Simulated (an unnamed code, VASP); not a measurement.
## Cross-check of TeWS between VASP and the unnamed code

Wanted: the spread between two codes on one cell, functional and k mesh. The cell is taken from a series of runs on this material, whose earlier steps may have relaxed, scaled, displaced or heated it; both programs get it as it stands.

Program: the unnamed code. Level of theory: plane waves, with VASP 6.6.1 beside it; PBEsol. Results are calculated unless marked as measured.

## 1. The structure

The cell holds 3 atoms: 1 W, 1 S and 1 Te. Cell: a = 3.283 Å, b = 3.283 Å, c = 30.400 Å, α = 90.0°, β = 90.0°, γ = 120.0°. Vacuum lies along c.

Structure file:

```cif
data_structure
_symmetry_space_group_name_H-M 'P 1'
_symmetry_Int_Tables_number 1
_cell_length_a 3.2833
_cell_length_b 3.2833
_cell_length_c 30.4000
_cell_angle_alpha 90.000
_cell_angle_beta 90.000
_cell_angle_gamma 120.000
_cell_volume 283.80
loop_
_atom_site_label
_atom_site_type_symbol
_atom_site_fract_x
_atom_site_fract_y
_atom_site_fract_z
_atom_site_occupancy
W1 W 0.33333 0.66667 0.33256 1
S2 S 0.66667 0.33333 0.38158 1
Te3 Te 0.66667 0.33333 0.26941 1
```

## 2. VASP: zone-centre phonons, PBEsol

Second derivatives magnify differences that forces hide, and they need a tight electronic threshold.

Lines of VASP's logs that name or quote its potential files are left out.

Input file INCAR:

```
SYSTEM = TeWS
PREC = Accurate
ENCUT = 600
EDIFF = 1E-08
NELM = 120
ISMEAR = 0
SIGMA = 0.01
LREAL = .FALSE.
ALGO = Normal
GGA = PS
NBANDS = 15
LASPH = .TRUE.
LORBIT = 11
LWAVE = .FALSE.
LCHARG = .FALSE.
ISIF = 2
LDIPOL = .TRUE.
IDIPOL = 3
DIPOL = 0.5 0.5 0.328
LVHAR = .TRUE.
IBRION = 8
GGA_COMPAT = .FALSE.
EFERMI = MIDGAP
NELMDL = -8
KPAR = 2
```

Input file POSCAR:

```
TeWS
1.0
    3.2832678053      0.0000000000      0.0000000000
   -1.6416339026      2.8433933268      0.0000000000
    0.0000000000      0.0000000000     30.4000000000
W S Te
1 1 1
Direct
    0.3333333333      0.6666666667      0.3325638361
    0.6666666667      0.3333333333      0.3815764048
    0.6666666667      0.3333333333      0.2694123906
```

Input file KPOINTS:

```
Automatic mesh
0
Gamma
9 9 1
0 0 0
```

PAW data sets: W, S and Te (PBE family, release 64).

On the command line:

```sh
$ mpirun -np 2 vasp_std
```

Numbers of over 12 decimals in the logs are rounded to 6 here.

What it wrote:

```text
[banner, memory and clock lines left out]
running    2 mpi-ranks, on    1 nodes
 distrk:  each k-point on    1 cores,    2 groups
 distr:  one band on    1 cores,    1 groups

 POSCAR found type information on POSCAR W S Te
 POSCAR found :  3 types and       3 ions
|                                                                             |
|               ----> ADVICE to this user running VASP <----                  |
|                                                                             |
|     You enforced a specific xc type in the INCAR file but a different       |
|     [... a line on the potential file left out ...]
|     I HOPE YOU KNOW WHAT YOU ARE DOING!                                     |
|                                                                             |

 LDA part: xc-table for (Slater+PW92), standard interpolation
 POSCAR, INCAR and KPOINTS ok, starting setup
 FFT: planning ... GRIDC
 FFT: planning ... GRID_SOFT
 FFT: planning ... GRID
 WAVECAR not read
 entering main loop
       N       E                     dE             d eps       ncg     rms          rms(c)
DAV:   1     0.134974644394E+03    0.13497E+03   -0.59036E+03   360   0.934E+02
DAV:   2    -0.691154502601E+01   -0.14189E+03   -0.13129E+03   598   0.157E+02
DAV:   3    -0.236397976534E+02   -0.16728E+02   -0.16525E+02   500   0.684E+01
DAV:   4    -0.240721887491E+02   -0.43239E+00   -0.42988E+00   466   0.137E+01
DAV:   5    -0.240849362050E+02   -0.12747E-01   -0.12745E-01   558   0.223E+00
DAV:   6    -0.240851444003E+02   -0.20820E-03   -0.20818E-03   496   0.232E-01
DAV:   7    -0.240851476163E+02   -0.32160E-05   -0.32158E-05   558   0.297E-02
DAV:   8    -0.240851476797E+02   -0.63421E-07   -0.63364E-07   518   0.313E-03    0.248E+01
DAV:   9    -0.231546829661E+02    0.93046E+00   -0.20630E+00   549   0.110E+01    0.113E+01
DAV:  10    -0.230186386721E+02    0.13604E+00   -0.95724E-01   486   0.675E+00    0.439E+00
DAV:  11    -0.229793073908E+02    0.39331E-01   -0.17220E-01   451   0.340E+00    0.849E-01
DAV:  12    -0.229765356729E+02    0.27717E-02   -0.19467E-02   486   0.102E+00    0.447E-01
DAV:  13    -0.229751659904E+02    0.13697E-02   -0.58732E-03   444   0.490E-01    0.246E-01
DAV:  14    -0.229751168502E+02    0.49140E-04   -0.10608E-03   479   0.206E-01    0.138E-01
[...]
DAV:  26    -0.229756883260E+02   -0.22835E-05   -0.41983E-08   392   0.651E-04    0.673E-04
DAV:  27    -0.229756894409E+02   -0.11149E-05   -0.16404E-08   368   0.536E-04    0.368E-04
DAV:  28    -0.229756901318E+02   -0.69090E-06   -0.75037E-09   352   0.335E-04    0.387E-04
DAV:  29    -0.229756902207E+02   -0.88916E-07    0.27218E-10   390   0.125E-04    0.134E-04
DAV:  30    -0.229756903683E+02   -0.14759E-06   -0.38985E-10   278   0.120E-04    0.258E-05
DAV:  31    -0.229756903956E+02   -0.27238E-07    0.64788E-10   362   0.620E-05    0.546E-05
DAV:  32    -0.229756904104E+02   -0.14892E-07    0.80569E-10   306   0.365E-05    0.308E-05
DAV:  33    -0.229756904154E+02   -0.49140E-08    0.87776E-10   334   0.205E-05
   1 F= -.22975690E+02 E0= -.22975690E+02  d E =0.000000E+00
 Linear response reoptimize wavefunctions to high precision
DAV:   1    -0.229756904156E+02   -0.21828E-09    0.88792E-10   348   0.944E-06
DAV:   2    -0.229756904156E+02   -0.67303E-10    0.91053E-10   341   0.351E-06
 Linear response DOF=           6
 Linear response progress:
  Degree of freedom:   1/  6
       N       E                     dE             d eps       ncg     rms          rms(c)
RMM:   1    -0.116800527771E+00   -0.11680E+00   -0.10516E-01  2223   0.178E+00
RMM:   2    -0.112422958004E+00    0.43776E-02   -0.34247E-03  1918   0.355E-01    0.165E-01
RMM:   3    -0.111939406865E+00    0.48355E-03   -0.31426E-04  1969   0.937E-02    0.979E-02
RMM:   4    -0.111784360630E+00    0.15505E-03   -0.33592E-04  1938   0.108E-01    0.126E-02
[...]
first order change of Fermi-energy  -0.15265E-03
 force on displaced ion       1 direction 1 : -18.085  -0.002   0.000
 Linear response progress:
  Degree of freedom:   2/  6
       N       E                     dE             d eps       ncg     rms          rms(c)
RMM:   1    -0.163771066352E+00   -0.16377E+00   -0.11034E-01   807   0.210E+00
RMM:   2    -0.149483263067E+00    0.14288E-01   -0.69907E-03   609   0.519E-01    0.324E-01
RMM:   3    -0.145138516095E+00    0.43447E-02   -0.13368E-02   627   0.413E-01    0.167E-01
RMM:   4    -0.143913664933E+00    0.12249E-02   -0.16100E-03   579   0.181E-01    0.937E-02
RMM:   5    -0.143928483659E+00   -0.14819E-04   -0.22972E-04   602   0.732E-02    0.549E-02
RMM:   6    -0.144050115267E+00   -0.12163E-03   -0.62122E-05   620   0.392E-02    0.335E-02
RMM:   7    -0.144184053337E+00   -0.13394E-03   -0.13326E-05   626   0.186E-02    0.674E-03
RMM:   8    -0.144176689598E+00    0.73637E-05   -0.84550E-07   618   0.490E-03    0.358E-03
RMM:   9    -0.144214858393E+00   -0.38169E-04   -0.22828E-06   631   0.575E-03    0.176E-03
RMM:  10    -0.144225053286E+00   -0.10195E-04   -0.33086E-07   633   0.207E-03    0.831E-04
RMM:  11    -0.144242654077E+00   -0.17601E-04   -0.74229E-07   640   0.248E-03    0.491E-04
RMM:  12    -0.144246176103E+00   -0.35220E-05   -0.24457E-07   672   0.103E-03    0.319E-04
[...]
RMM:   6    -0.948295951777E-01    0.25559E-04   -0.62079E-07  2169   0.374E-03    0.243E-03
RMM:   7    -0.948383743033E-01   -0.87791E-05   -0.16330E-07  2131   0.133E-03    0.652E-04
RMM:   8    -0.948376191354E-01    0.75517E-06   -0.21107E-07  2263   0.363E-04    0.149E-04
RMM:   9    -0.948371381742E-01    0.48096E-06   -0.22131E-07  2289   0.882E-05    0.863E-05
RMM:  10    -0.948368520832E-01    0.28609E-06   -0.44107E-08  2226   0.495E-05    0.255E-05
RMM:  11    -0.948369637600E-01   -0.11168E-06   -0.47590E-08  2253   0.199E-05    0.379E-06
RMM:  12    -0.948369752107E-01   -0.11451E-07    0.24898E-08  2261   0.905E-06    0.238E-06
RMM:  13    -0.948369636479E-01    0.11563E-07    0.49609E-09  2061   0.470E-06    0.774E-07
RMM:  14    -0.948369610666E-01    0.25813E-08   -0.17217E-09  1489   0.325E-06    0.341E-07
 first order change of Fermi-energy   0.16155E-03
 force on displaced ion       2 direction 1 : -10.196   0.001   0.000
 Linear response progress:
  Degree of freedom:   4/  6
       N       E                     dE             d eps       ncg     rms          rms(c)
RMM:   1    -0.173390011375E+00   -0.17339E+00   -0.10795E-02   960   0.232E+00
RMM:   2    -0.150291569751E+00    0.23098E-01   -0.11009E-02   610   0.678E-01    0.397E-01
RMM:   3    -0.145661928343E+00    0.46296E-02   -0.18411E-02   664   0.494E-01    0.354E-01
[... 6 lines left out ...]
RMM:  10    -0.144261176669E+00   -0.71149E-04   -0.21310E-06   633   0.478E-03    0.898E-04
RMM:  11    -0.144274726332E+00   -0.13550E-04   -0.31325E-08   649   0.188E-03    0.373E-04
RMM:  12    -0.144282258867E+00   -0.75325E-05   -0.53291E-07   668   0.120E-03    0.204E-04
RMM:  13    -0.144283325495E+00   -0.10666E-05    0.93500E-07   673   0.123E-03    0.152E-04
RMM:  14    -0.144284289773E+00   -0.96428E-06    0.96419E-07   680   0.563E-04    0.811E-05
RMM:  15    -0.144283401963E+00    0.88781E-06    0.11158E-06   678   0.313E-04    0.640E-05
RMM:  16    -0.144281240909E+00    0.21611E-05    0.21101E-07   683   0.216E-04    0.175E-05
RMM:  17    -0.144280705918E+00    0.53499E-06    0.22132E-07   665   0.735E-05    0.990E-06
RMM:  18    -0.144280165893E+00    0.54002E-06    0.39159E-08   658   0.439E-05    0.406E-06
RMM:  19    -0.144280099546E+00    0.66348E-07    0.76157E-08   637   0.171E-05    0.202E-06
RMM:  20    -0.144280095509E+00    0.40366E-08   -0.54316E-09   607   0.102E-05    0.136E-06
 first order change of Fermi-energy  -0.25064E+01
 force on displaced ion       2 direction 3 :   0.000   0.000 -18.250
 Linear response progress:
  Degree of freedom:   5/  6
       N       E                     dE             d eps       ncg     rms          rms(c)
RMM:   1    -0.342691079404E-01   -0.34269E-01    0.47227E-03  2891   0.959E-01
RMM:   2    -0.338074038139E-01    0.46170E-03   -0.11146E-03  2045   0.229E-01    0.663E-02
RMM:   3    -0.338137809727E-01   -0.63772E-05   -0.52672E-05  2028   0.440E-02    0.396E-02
RMM:   4    -0.338250134041E-01   -0.11232E-04   -0.10916E-05  2090   0.201E-02    0.102E-02
RMM:   5    -0.338255699790E-01   -0.55657E-06   -0.80952E-07  2204   0.532E-03    0.269E-03
RMM:   6    -0.338147832466E-01    0.10787E-04   -0.16806E-07  2129   0.257E-03    0.436E-04
RMM:   7    -0.338151616107E-01   -0.37836E-06    0.50190E-11  2248   0.390E-04    0.361E-04
RMM:   8    -0.338150962842E-01    0.65326E-07    0.16315E-08  2260   0.138E-04    0.620E-05
RMM:   9    -0.338150159910E-01    0.80293E-07    0.13685E-08  2278   0.403E-05    0.251E-05
RMM:  10    -0.338149799327E-01    0.36058E-07   -0.51309E-10  2281   0.142E-05    0.146E-05
RMM:  11    -0.338149589012E-01    0.21032E-07   -0.51292E-09  2286   0.677E-06    0.389E-06
RMM:  12    -0.338149559373E-01    0.29640E-08   -0.56405E-09  2066   0.255E-06    0.177E-06
 first order change of Fermi-energy   0.27393E-05
 force on displaced ion       3 direction 1 :  -7.160   0.000  -0.001
 Linear response progress:
  Degree of freedom:   6/  6
       N       E                     dE             d eps       ncg     rms          rms(c)
RMM:   1    -0.107367131787E+00   -0.10737E+00    0.51315E-02   989   0.161E+00
RMM:   2    -0.913956829457E-01    0.15971E-01   -0.83774E-03   622   0.578E-01    0.305E-01
RMM:   3    -0.869625853833E-01    0.44331E-02   -0.16722E-02   673   0.444E-01    0.225E-01
RMM:   4    -0.854320884660E-01    0.15305E-02   -0.13249E-03   586   0.173E-01    0.157E-01
RMM:   5    -0.854496946435E-01   -0.17606E-04   -0.21235E-04   612   0.673E-02    0.703E-02
RMM:   6    -0.855848882038E-01   -0.13519E-03   -0.10705E-04   628   0.500E-02    0.265E-02
RMM:   7    -0.857103445880E-01   -0.12546E-03   -0.99656E-06   627   0.169E-02    0.697E-03
RMM:   8    -0.857467337507E-01   -0.36389E-04   -0.95564E-07   640   0.448E-03    0.500E-03
RMM:   9    -0.858192715975E-01   -0.72538E-04   -0.27206E-06   627   0.592E-03    0.159E-03
RMM:  10    -0.858581342722E-01   -0.38863E-04   -0.91713E-07   636   0.298E-03    0.790E-04
RMM:  11    -0.858990518025E-01   -0.40918E-04   -0.13235E-06   642   0.305E-03    0.645E-04
RMM:  12    -0.859036181182E-01   -0.45663E-05   -0.12994E-06   695   0.182E-03    0.292E-04
RMM:  13    -0.859096706050E-01   -0.60525E-05   -0.13214E-06   670   0.104E-03    0.251E-04
RMM:  14    -0.859094695338E-01    0.20107E-06   -0.34194E-07   694   0.866E-04    0.126E-04
RMM:  15    -0.859082990297E-01    0.11705E-05   -0.10029E-06   684   0.392E-04    0.583E-05
RMM:  16    -0.859068958863E-01    0.14031E-05   -0.53065E-07   691   0.253E-04    0.572E-05
RMM:  17    -0.859055289107E-01    0.13670E-05   -0.36145E-07   674   0.132E-04    0.214E-05
RMM:  18    -0.859051150318E-01    0.41388E-06   -0.94580E-08   655   0.508E-05    0.979E-06
RMM:  19    -0.859049141885E-01    0.20084E-06   -0.26594E-08   652   0.254E-05    0.629E-06
RMM:  20    -0.859049046332E-01    0.95553E-08   -0.12052E-08   639   0.167E-05    0.282E-06
 first order change of Fermi-energy  -0.36419E+00
 force on displaced ion       3 direction 3 :   0.000  -0.000 -15.831
 Linear response finished
```

Hardware: 2 MPI ranks of Intel Xeon Platinum 8259CL at 2.50GHz (Skylake/Cascade Lake), shared host.

From OUTCAR (step 2):

```text
ion  position               nearest neighbor table
   1  0.333  0.667  0.333-   2 2.41   2 2.41   2 2.41   3 2.70   3 2.70   3 2.70
   2  0.667  0.333  0.382-   1 2.41   1 2.41   1 2.41
   3  0.667  0.333  0.269-   1 2.70   1 2.70   1 2.70

  LATTYP: Found a hexagonal cell.
 ALAT       =     3.2832678053
 C/A-ratio  =     9.2590680391

 Subroutine GETGRP returns: Found  6 space group operations
 (whereof  6 operations were pure point group operations)

The static configuration has the point symmetry C_3v.

 Found     12 irreducible k-points:

   k-points           NKPTS =     12   k-points in BZ     NKDIM =     12   number of bands    NBANDS=     15

   dimension x,y,z NGX =    28 NGY =   28 NGZ =  250
   dimension x,y,z NGXF=    56 NGYF=   56 NGZF=  500

   ENCUT  =  600.0 eV  44.10 Ry    6.64 a.u.   6.56  6.56 60.72*2*pi/ulx,y,z

   NELECT =      18.0000    total number of electrons

 k-points in reciprocal lattice and weights: Automatic mesh
   0.00000000  0.00000000  0.00000000       0.012
   0.11111111  0.00000000  0.00000000       0.074
   0.22222222  0.00000000  0.00000000       0.074
   0.33333333  0.00000000  0.00000000       0.074
   0.44444444  0.00000000  0.00000000       0.074
   0.11111111  0.11111111  0.00000000       0.074
   0.22222222  0.11111111  0.00000000       0.148
   0.33333333  0.11111111  0.00000000       0.148
   0.44444444  0.11111111  0.00000000       0.074
   0.22222222  0.22222222  0.00000000       0.074
   0.33333333  0.22222222  0.00000000       0.148
   0.33333333  0.33333333  0.00000000       0.025

 dipolmoment           0.000000      0.000000      0.071533 electrons x Angstroem

 average (electrostatic) potential at core
       1 -47.7421       2 -93.9265       3 -96.6282

  Total        0.7600114      0.7600114     -0.1194107      0.0000000      0.0000000      0.0000000
  in kB        4.2905586      4.2905586     -0.6741197      0.0000000      0.0000000      0.0000000
  external PRESSURE =       2.6356658 kB  Pullay stress =       0.0000000 kB

  energy-cutoff  :      600.00
  volume of cell :      283.80
      direct lattice vectors                 reciprocal lattice vectors
     3.283267805  0.000000000  0.000000000     0.304574607  0.175846231  0.000000000
    -1.641633903  2.843393327  0.000000000     0.000000000  0.351692462  0.000000000
     0.000000000  0.000000000 30.400000000     0.000000000  0.000000000  0.032894737

 POSITION                                       TOTAL-FORCE (eV/Angst)
 -----------------------------------------------------------------------------------
     -0.00000      1.89560     10.10994         0.000000     -0.000000     -0.012779
      1.64163      0.94780     11.59992        -0.000000      0.000000     -0.026402
      1.64163      0.94780      8.19014        -0.000000      0.000000      0.039181
 -----------------------------------------------------------------------------------
    total drift:                               -0.000000      0.000000     -0.000031

 Eigenvectors and eigenvalues of the dynamical matrix
 ----------------------------------------------------

   1 f  =   12.617129 THz    79.275757 2PiTHz  420.862106 cm-1    52.180227 meV
             X         Y         Z           dx          dy          dz
     -0.000000  1.895596 10.109941     0.000000    0.000000   -0.372777
      1.641634  0.947798 11.599923    -0.000000   -0.000000    0.926031
      1.641634  0.947798  8.190137    -0.000000   -0.000000    0.059192

   2 f  =    9.716940 THz    61.053336 2PiTHz  324.122239 cm-1    40.186018 meV
             X         Y         Z           dx          dy          dz
     -0.000000  1.895596 10.109941     0.359279    0.255484   -0.000000
      1.641634  0.947798 11.599923    -0.728498   -0.518037   -0.000000
      1.641634  0.947798  8.190137    -0.066088   -0.046995    0.000000

   3 f  =    9.716940 THz    61.053336 2PiTHz  324.122239 cm-1    40.186018 meV
             X         Y         Z           dx          dy          dz
     -0.000000  1.895596 10.109941     0.255484   -0.359279    0.000000
      1.641634  0.947798 11.599923    -0.518037    0.728498   -0.000000
      1.641634  0.947798  8.190137    -0.046995    0.066088   -0.000000

   4 f  =    6.525089 THz    40.998343 2PiTHz  217.653540 cm-1    26.985588 meV
             X         Y         Z           dx          dy          dz
     -0.000000  1.895596 10.109941     0.000000   -0.000000    0.484540
      1.641634  0.947798 11.599923     0.000000   -0.000000    0.248662
      1.641634  0.947798  8.190137    -0.000000    0.000000   -0.838682

   5 f  =    4.587738 THz    28.825607 2PiTHz  153.030464 cm-1    18.973351 meV
             X         Y         Z           dx          dy          dz
     -0.000000  1.895596 10.109941    -0.423753   -0.301329    0.000000
      1.641634  0.947798 11.599923    -0.267296   -0.190073    0.000000
      1.641634  0.947798  8.190137     0.642766    0.457068    0.000000

   6 f  =    4.587738 THz    28.825607 2PiTHz  153.030464 cm-1    18.973351 meV
             X         Y         Z           dx          dy          dz
     -0.000000  1.895596 10.109941    -0.301329    0.423753   -0.000000
      1.641634  0.947798 11.599923    -0.190073    0.267296    0.000000
      1.641634  0.947798  8.190137     0.457068   -0.642766   -0.000000

   7 f/i=    0.000451 THz     0.002831 2PiTHz    0.015029 cm-1     0.001863 meV
             X         Y         Z           dx          dy          dz
     -0.000000  1.895596 10.109941    -0.729235   -0.059135   -0.000000
      1.641634  0.947798 11.599923    -0.304540   -0.024696   -0.000000
      1.641634  0.947798  8.190137    -0.607403   -0.049255   -0.000000

   8 f/i=    0.000451 THz     0.002831 2PiTHz    0.015029 cm-1     0.001863 meV
             X         Y         Z           dx          dy          dz
     -0.000000  1.895596 10.109941    -0.059135    0.729235    0.000000
      1.641634  0.947798 11.599923    -0.024696    0.304540    0.000000
      1.641634  0.947798  8.190137    -0.049255    0.607403    0.000000

   9 f/i=    0.789795 THz     4.962427 2PiTHz   26.344718 cm-1     3.266327 meV
             X         Y         Z           dx          dy          dz
     -0.000000  1.895596 10.109941     0.000000   -0.000000    0.791365
      1.641634  0.947798 11.599923     0.000000   -0.000000    0.283961
      1.641634  0.947798  8.190137     0.000000   -0.000000    0.541395

 ELASTIC MODULI CONTR FROM IONIC RELAXATION (kBar)
 Direction    XX          YY          ZZ          XY          YZ          ZX
 --------------------------------------------------------------------------------
 XX        -106.1131    -73.2072   -222.8638     -0.0000     10.5265      0.0000
 YY         -73.2072   -106.1131   -222.8638     -0.0000    -10.5265     -0.0000
 ZZ        -222.8638   -222.8638   -556.0183     -0.0000     -0.0000     -0.0000
 XY          -0.0000     -0.0000     -0.0000    -16.4529     -0.0000     10.4060
 YZ          10.5265    -10.5265     -0.0000     -0.0000   -266.6675     -0.0000
 ZX           0.0000     -0.0000     -0.0000     10.4060     -0.0000   -225.5661
 --------------------------------------------------------------------------------

 vacuum level on the upper side and lower side of the slab         3.307         1.921
```

This run has no spin polarisation, so a moment on W, if there is one, isn't seen. The gap is read on the k-mesh alone, so it is an upper bound where the band edges lie off the mesh. Energies printed during the response cycles are not total energies of the cell. The PAW data sets were made with PBE, which is usual practice but a small mismatch for other functionals. The data set W keeps the semicore shell frozen, which is cheaper and a little less accurate.

## Going back: the dipole correction in a response run

The input of VASP's phonon run in step 2 combines linear response (IBRION = 8) with the dipole correction (LDIPOL). VASP doesn't warn of that, but in this version the combination can spoil the modes that move atoms along the normal. The modes show it: a free slab can be moved in any direction at no cost, so three of them must be zero, yet only two lie within 10 cm⁻¹ of zero.

The rerun leaves the dipole correction out. Changes to INCAR:

```diff
-LDIPOL = .TRUE.
-IDIPOL = 3
-DIPOL = 0.5 0.5 0.328
-LVHAR = .TRUE.
```

VASP rounds the bands to 16 for these ranks. The runs of the test:

| run | LDIPOL |
| --- | --- |
| first run | on |
| rerun | off |
| finite displacements | on |

The modes in cm⁻¹, with imaginary ones negative and each column sorted, so that a row need not be the same vibration throughout:

| no. | first run | rerun | finite displacements |
| --- | --- | --- | --- |
| 1 | -26.3 | 0.0 | 0.0 |
| 2 | 0.0 | 0.0 | 0.0 |
| 3 | 0.0 | 0.0 | 0.0 |
| 4 | 153.0 | 153.0 | 153.0 |
| 5 | 153.0 | 153.0 | 153.0 |
| 6 | 217.7 | 218.9 | 218.8 |
| 7 | 324.1 | 324.2 | 324.1 |
| 8 | 324.1 | 324.2 | 324.1 |
| 9 | 420.9 | 404.0 | 404.0 |

Finite displacements (IBRION = 6) are an independent check, and do work with the dipole correction. Row by row, the rerun and that check differ by at most 0.2 cm⁻¹. Differences are taken before rounding. The first run was on 2 MPI ranks of Intel Xeon Platinum 8259CL at 2.50GHz (Skylake/Cascade Lake), shared host. The new runs used another build of VASP 6.6.1, on 8 MPI ranks of AMD EPYC (Zen 3) in a virtual machine, shared host.

Row by row, the first run and the rerun differ most at no. 1 (-26.3 against 0.0 cm⁻¹) and no. 9 (420.9 against 404.0 cm⁻¹). The new values replace the first ones. The other numbers above are still those of the first settings.

(Part 1 of 2 ends here.)

[Lines on the potential files, build, host, timing and source positions are cut from VASP's logs without a mark.]

[Logs are printed without paths, hosts, clocks, repeated set-up lines and the standing remarks that a program may print on its own settings, such as how far it seeks lower states.]

[Hosts, paths, dates, database ids (printed as entryN), source tags and the programs' standing remarks are cut or masked in the printed files.]

[VASP runs that did not converge can be left out without a line of their own.]
